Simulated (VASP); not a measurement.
# CaSe (Pm-3m) in VASP: a series of runs, part 2 of 2

VASP 6.6.1.

### 3 G0W0 quasiparticle levels, PBE

The input, POSCAR:

```
CaSe
1.0
    3.6347849166      0.0000000000      0.0000000000
    0.0000000000      3.6347849166      0.0000000000
    0.0000000000      0.0000000000      3.6347849166
Ca Se
1 1
Direct
    0.0000000000      0.0000000000      0.0000000000
    0.5000000000      0.5000000000      0.5000000000
```

The input, INCAR.step1:

```
ALGO     = Normal         # electronic algorithm
EDIFF    = 1E-8           # SCF threshold, eV
ENCUT    = 500            # plane-wave cutoff, eV
GGA      = PE             # functional
ISMEAR   = 0              # smearing method
LASPH    = T              # aspherical terms in the spheres
LCHARG   = F              # write CHGCAR
LREAL    = F              # projectors in reciprocal space
LWAVE    = T              # write WAVECAR
NELM     = 80             # most SCF steps
PREC     = Accurate       # precision mode
SIGMA    = 0.01           # smearing width, eV
```

The input, INCAR.step2:

```
ALGO     = Exact          # electronic algorithm
EDIFF    = 1E-8           # SCF threshold, eV
ENCUT    = 500            # plane-wave cutoff, eV
GGA      = PE             # functional
ISMEAR   = 0              # smearing method
ISTART   = 1            
LASPH    = T              # aspherical terms in the spheres
LCHARG   = F              # write CHGCAR
LOPTICS  = T              # frequency-dependent dielectric function
LREAL    = F              # projectors in reciprocal space
LWAVE    = T              # write WAVECAR
NBANDS   = 271            # bands
NELM     = 1              # most SCF steps
PREC     = Accurate       # precision mode
SIGMA    = 0.01           # smearing width, eV
```

The input, INCAR.step3:

```
ALGO     = EVGW0          # electronic algorithm
EDIFF    = 1E-8           # SCF threshold, eV
ENCUT    = 500            # plane-wave cutoff, eV
ENCUTGW  = 180.0          # cutoff of the response function
GGA      = PE             # functional
ISMEAR   = 0              # smearing method
ISTART   = 1            
LASPH    = T              # aspherical terms in the spheres
LCHARG   = F              # write CHGCAR
LREAL    = F              # projectors in reciprocal space
LWAVE    = F              # write WAVECAR
NBANDS   = 271            # bands
NBANDSGW = 16           
NELMGW   = 1            
NOMEGA   = 48             # frequency points
PREC     = Accurate       # precision mode
PRECFOCK = Fast         
SIGMA    = 0.01           # smearing width, eV
```

The input, KPOINTS:

```
k-points
0
Gamma
  4 4 4
```

Potentials or basis: VASP PAW PBE potentials, release 64 (Ca_sv_GW, Se_GW).

On the command line:

```sh
$ cat potpaw_PBE.64/Ca_sv_GW/POTCAR potpaw_PBE.64/Se_GW/POTCAR > POTCAR
$ cp INCAR.step1 INCAR
$ mpirun -np 1 vasp_std > vasp.out
$ cp INCAR.step2 INCAR
$ mpirun -np 1 vasp_std > vasp.out
$ cp INCAR.step3 INCAR
$ mpirun -np 1 vasp_std > vasp.out
```

OUTCAR:

```text
EDIFF = 1E-8
   ENCUT = 500
   ENCUTGW = 180.0
   GGA = PE
   ISMEAR = 0
   ISTART = 1
   LASPH = T
   LREAL = F
   NELMGW = 1
   PREC = Accurate
   PRECFOCK = Fast

 ion  position               nearest neighbor table
   1  0.000  0.000  0.000-   2 3.15   2 3.15   2 3.15   2 3.15   2 3.15   2 3.15   2 3.15   2 3.15

   2  0.500  0.500  0.500-   1 3.15   1 3.15   1 3.15   1 3.15   1 3.15   1 3.15   1 3.15   1 3.15

  LATTYP: Found a simple cubic cell.
 ALAT       =     3.6347849166

  Lattice vectors:

 A1 = (   3.6347849166,   0.0000000000,   0.0000000000)
 A2 = (   0.0000000000,   3.6347849166,   0.0000000000)
 A3 = (   0.0000000000,   0.0000000000,   3.6347849166)

Analysis of symmetry for initial positions (statically):
=====================================================================
 Subroutine PRICEL returns:
 Original cell was already a primitive cell.

 Routine SETGRP: Setting up the symmetry group for a
 simple cubic supercell.

 Subroutine GETGRP returns: Found 48 space group operations
 (whereof 48 operations were pure point group operations)
 out of a pool of 48 trial point group operations.

The static configuration has the point symmetry O_h .

Analysis of symmetry for dynamics (positions and initial velocities):
=====================================================================
 Subroutine PRICEL returns:
 Original cell was already a primitive cell.

 Routine SETGRP: Setting up the symmetry group for a
 simple cubic supercell.

 Subroutine GETGRP returns: Found 48 space group operations
 (whereof 48 operations were pure point group operations)
 out of a pool of 48 trial point group operations.

The dynamic configuration has the point symmetry O_h .

 Subroutine INISYM returns: Found 48 space group operations
 (whereof 48 operations are pure point group operations),
 and found     1 'primitive' translations

----------------------------------------------------------------------------------------

                                     Primitive cell

  volume of cell :      48.0215

  direct lattice vectors                    reciprocal lattice vectors
     3.634784917  0.000000000  0.000000000     0.275119443  0.000000000  0.000000000
     0.000000000  3.634784917  0.000000000     0.000000000  0.275119443  0.000000000
     0.000000000  0.000000000  3.634784917     0.000000000  0.000000000  0.275119443

  length of vectors
     3.634784917  3.634784917  3.634784917     0.275119443  0.275119443  0.275119443

  position of ions in fractional coordinates (direct lattice)
     0.000000000  0.000000000  0.000000000
     0.500000000  0.500000000  0.500000000

  ion indices of the primitive-cell ions
   primitive index   ion index
                 1           1
                 2           2

----------------------------------------------------------------------------------------

 KPOINTS: k-points

Automatic generation of k-mesh.
 Grid dimensions read from file:
 generate k-points for:    4    4    4

 Generating k-lattice:

  Cartesian coordinates                     Fractional coordinates (reciprocal lattice)
     0.068779861  0.000000000  0.000000000     0.250000000  0.000000000  0.000000000
     0.000000000  0.068779861  0.000000000     0.000000000  0.250000000  0.000000000
     0.000000000  0.000000000  0.068779861     0.000000000  0.000000000  0.250000000

  Length of vectors
     0.068779861  0.068779861  0.068779861

  Shift w.r.t. Gamma in fractional coordinates (k-lattice)
     0.000000000  0.000000000  0.000000000

 Subroutine IBZKPT returns following result:
 ===========================================

 Found     10 irreducible k-points:

 Following reciprocal coordinates:
            Coordinates               Weight
  0.000000  0.000000  0.000000      1.000000
  0.250000  0.000000  0.000000      6.000000
  0.500000  0.000000  0.000000      3.000000
  0.250000  0.250000  0.000000     12.000000
  0.500000  0.250000  0.000000     12.000000
  0.500000  0.500000  0.000000      3.000000
  0.250000  0.250000  0.250000      8.000000
  0.500000  0.250000  0.250000     12.000000
  0.500000  0.500000  0.250000      6.000000
  0.500000  0.500000  0.500000      1.000000
   k-points           NKPTS =     10   k-points in BZ     NKDIM =     64   number of bands    NBANDS=    271
   number of dos      NEDOS =    301   number of ions     NIONS =      2
   total plane-waves  NPLWV =  21952
   dimension x,y,z NGX =    28 NGY =   28 NGZ =   28
   dimension x,y,z NGXF=    56 NGYF=   56 NGZF=   56
   ions per type =               1   1
   NGX,Y,Z   is equivalent  to a cutoff of  12.81, 12.81, 12.81 a.u.
   NGXF,Y,Z  is equivalent  to a cutoff of  25.61, 25.61, 25.61 a.u.
 SYSTEM =  unknown system
   PREC   = accura    normal or accurate (medium, high low for compatibility)
   ISTART =      1    job   : 0-new  1-cont  2-samecut
   ICHARG =      0    charge: 1-file 2-atom 10-const
   ISPIN  =      1    spin polarized calculation?
   LNONCOLLINEAR =      F non collinear calculations
   LSORBIT =      F    spin-orbit coupling
   LASPH  =      T    aspherical Exc in radial PAW
   ENCUT  =  500.0 eV  36.75 Ry    6.06 a.u.   6.63  6.63  6.63*2*pi/ulx,y,z
   NELM   =     60;   NELMIN=  2; NELMDL=  0     # of ELM steps
   EDIFF  = 0.1E-07   stopping-criterion for ELM
   LREAL  =      F    real-space projection
   EDIFFG = 0.1E-06   stopping-criterion for IOM
   NSW    =      0    number of steps for IOM
   IBRION =     -1    ionic relax: 0-MD 1-quasi-New 2-CG
   NFREE  =      0    steps in history (QN), initial steepest desc. (CG)
   ISIF   =      0    stress and relaxation
   ISYM   =      3    0-nonsym 1-usesym 2-fastsym
   POTIM  = 0.5000    time-step for ionic-motion
   TEBEG  =    0.0;   TEEND  =   0.0 temperature during run
   PSTRESS=    0.0 pullay stress
   NELECT =      16.0000    total number of electrons
   NUPDOWN=      -1.0000    fix difference up-down
   EMIN   =  10.00;   EMAX   =-10.00  energy-range for DOS
   EFERMI =   0.00;   METHOD = LEGACY
   ISMEAR =     0;   SIGMA  =   0.01  broadening in eV -4-tet -1-fermi 0-gaus
   EFERMI_NEDOS =   21; number of points for ismear=-14 and -15
   IALGO  =     38    algorithm
   IMIX   =      4    mixing-type and parameters
     AMIX     =   0.40;   BMIX     =  1.00
     AMIX_MAG =   1.60;   BMIX_MAG =  1.00
  volume/ion in A,a.u.               =      24.01       162.03
  Fermi-wavevector in a.u.,A,eV,Ry     =   1.134931  2.144709 17.525233  1.288068
  Thomas-Fermi vector in A             =   2.271635
   LORBIT       =      0    0 simple, 1 ext, 2 COOP (PROOUT), +10 PAW based schemes
   GGA     = PE    functional components
   LHFCALC =     T    Hartree Fock is set to
   PRECFOCK=fast      Normal, Fast or Accurate (Low or Medium for compatibility)
   ENCUT4O =  -1.0   cutoff for four orbital integrals eV
   NKREDX  =     1    reduce k-point grid by
   NKREDY  =     1    reduce k-point grid by
   NKREDZ  =     1    reduce k-point grid by
   AEXX    =    1.0000 exact exchange contribution
   HFSCREEN=    0.0000 screening length (either q_TF or 0.3 A-1)
   HFSCREENC=   0.0000 screening length for correlation (either q_TF or 0.3 A-1)
   ENCUTFOCK=  -1.0 apply spherical cutoff to Coloumb kernel
   IVDW    =     0    specifies the selected vdW correction
   LEPSILON=     F    determine dielectric tensor
   LRPA    =     F    only Hartree local field effects (RPA)
   LRPAFORCE           =     F    calculate RPA forces
   ENCUTGW             = 180.0    cutoff for response function in eV
   ENCUTGWSOFT         = 144.0    soft cutoff for Coulomb kernel in GW response function in eV
   ENCUTLF             =  -1.0    cutoff for local field effects
   NELMGW              =     1    number of iterations in solving QP/BSE equation
   NELMHF              =     1    number of iterations in the inner HF iteration
   NKREDLFX            =     1    NKREDLFY  =   1   NKREDLFZ  =   1
 non-spin polarized calculation
 Gauss-broadening in eV      SIGMA  =   0.01
  energy-cutoff  :      500.00
  volume of cell :       48.02
 maximum number of plane-waves:      1234
 NGX is ok and might be reduce to    28
  NGX = 16; NGY = 16; NGZ = 16
   NGX = 13   NGY = 13   NGZ = 13
 maximum number of plane-waves:       280

 QP shifts <psi_nk| G(iteration)W_0 |psi_nk>: iteration 1
 for sc-GW calculations column KS-energies equals QP-energies in previous step
 and V_xc(KS)=  KS-energies - (<T + V_ion + V_H > + <T+V_H+V_ion>^1  + <V_x>^1)

 k-point   1 :       0.0000    0.0000    0.0000
  band No.  KS-energies  QP-energies   sigma(KS)   V_xc(KS)     V^pw_x(r,r')   Z            occupation Imag(sigma)

      1     -35.7799     -36.7606     -22.4480     -20.7166     -34.4249       0.5664       2.0000       1.1863
      2     -16.7152     -18.3694     -22.4414     -19.9924     -27.9086       0.6755       2.0000       0.4893
      3     -16.7152     -18.3694     -22.4414     -19.9924     -27.9086       0.6755       2.0000       0.4893
      4     -16.7152     -18.3694     -22.4414     -19.9924     -27.9086       0.6755       2.0000       0.4893
      5      -7.4331      -8.3156     -13.6139     -12.3140     -19.7604       0.6789       2.0000       1.4228
      6       4.7262       3.7875     -13.1536     -11.9188     -14.5941       0.7602       2.0000       0.1987
[... 8 lines left out ...]
     15      14.6933      15.8701     -11.3665     -12.8898      -5.7400       0.7725       0.0000      -0.6937
     16      14.6933      15.8701     -11.3665     -12.8898      -5.7400       0.7725       0.0000      -0.6937
[... 164 lines left out ...]
      1     -35.7435     -36.7455     -22.4986     -20.7637     -34.4632       0.5776       2.0000       1.1914
      2     -16.8313     -18.4548     -22.2471     -19.8229     -27.7432       0.6697       2.0000       0.4989
      3     -16.8313     -18.4548     -22.2471     -19.8229     -27.7432       0.6697       2.0000       0.4989
      4     -16.8313     -18.4548     -22.2471     -19.8229     -27.7432       0.6697       2.0000       0.4989
      5      -5.8160      -6.5977     -14.3812     -13.2269     -19.9448       0.6772       2.0000       1.1006
      6       1.8934       0.9664     -12.1983     -10.9395     -14.3791       0.7364       2.0000       0.3153
[... 8 lines left out ...]
     15      11.3385      13.0052     -13.9528     -16.3091      -8.1060       0.7073       0.0000      -0.4729
     16      11.3385      13.0052     -13.9528     -16.3091      -8.1060       0.7073       0.0000      -0.4729
```

Run time: 3 min. Hardware: 1 thread of Intel Xeon 6975P-C (Granite Rapids), shared host; peak memory 0.64 GiB.

What came out:

* Band gap on the k mesh, mean-field level: 0.74 eV, direct
* Quasiparticle gap: 2.10 eV
* Least direct quasiparticle gap: 2.10 eV

Mean-field levels at points of the mesh, in eV from the valence-band top:
```tsv
k point	band 4	band 5	band 6	band 7	band 8	band 9	band 10	band 11	band 12
(0.00, 0.00, 0.00)	-22.31	-13.03	-0.87	-0.87	-0.87	1.06	1.06	2.06	4.33
(0.50, 0.00, 0.00)	-22.30	-12.29	-4.92	-1.05	-1.05	1.98	4.58	4.59	4.76
(0.50, 0.50, 0.00)	-22.28	-11.98	-3.57	-3.57	0.00	0.74	2.90	3.13	3.13
(0.50, 0.50, 0.50)	-22.43	-11.41	-3.71	-3.71	-3.71	3.81	3.81	3.81	5.42
```

Caveat: the k points lie up to 0.43 Å⁻¹ apart; screening cutoff and mesh are small and nothing is extrapolated, so the quasiparticle values aren't converged. A k mesh can miss the band edges.

A second look at the settings:

The output of the VASP run above holds a warning:

```
Automatic setting of frequency mesh for GW failed. Frequency mesh
properly not suitable for determining QP energies. Consider
increasing number of kpoints.
```

The frequency grid, with NOMEGA = 48 and OMEGAMAX left to VASP, is too coarse for a Kohn–Sham gap of 0.74 eV. The warning speaks of k-points, but it appears when OMEGAMAX/NOMEGA is more than about half the Kohn–Sham gap, and a denser frequency grid ends it on the same k mesh.

So the calculation was run again with these lines in the INCAR, all else as before:

```
NOMEGA = 96
OMEGAMAX = 30
```

The warning no longer appears. A third run, with NOMEGA = 192, tests whether that is enough.

|  | first run | second run | third run |
| --- | --- | --- | --- |
| quasiparticle gap (eV) | 2.10 | 2.02 | 2.00 |

The coarse grid made the gap 0.08 eV wider than the second run's. Refining further moves it by only 0.02 eV, so about 2.00 eV is the value to keep from these settings. The k mesh, the bands and the response cutoff are unchanged, so this says nothing about their convergence.

All runs used VASP 6.6.1, the later ones in a build with local bug fixes that don't change this comparison. The second took 5.5 min on one core of an Intel Xeon 6975P-C, on a shared host.
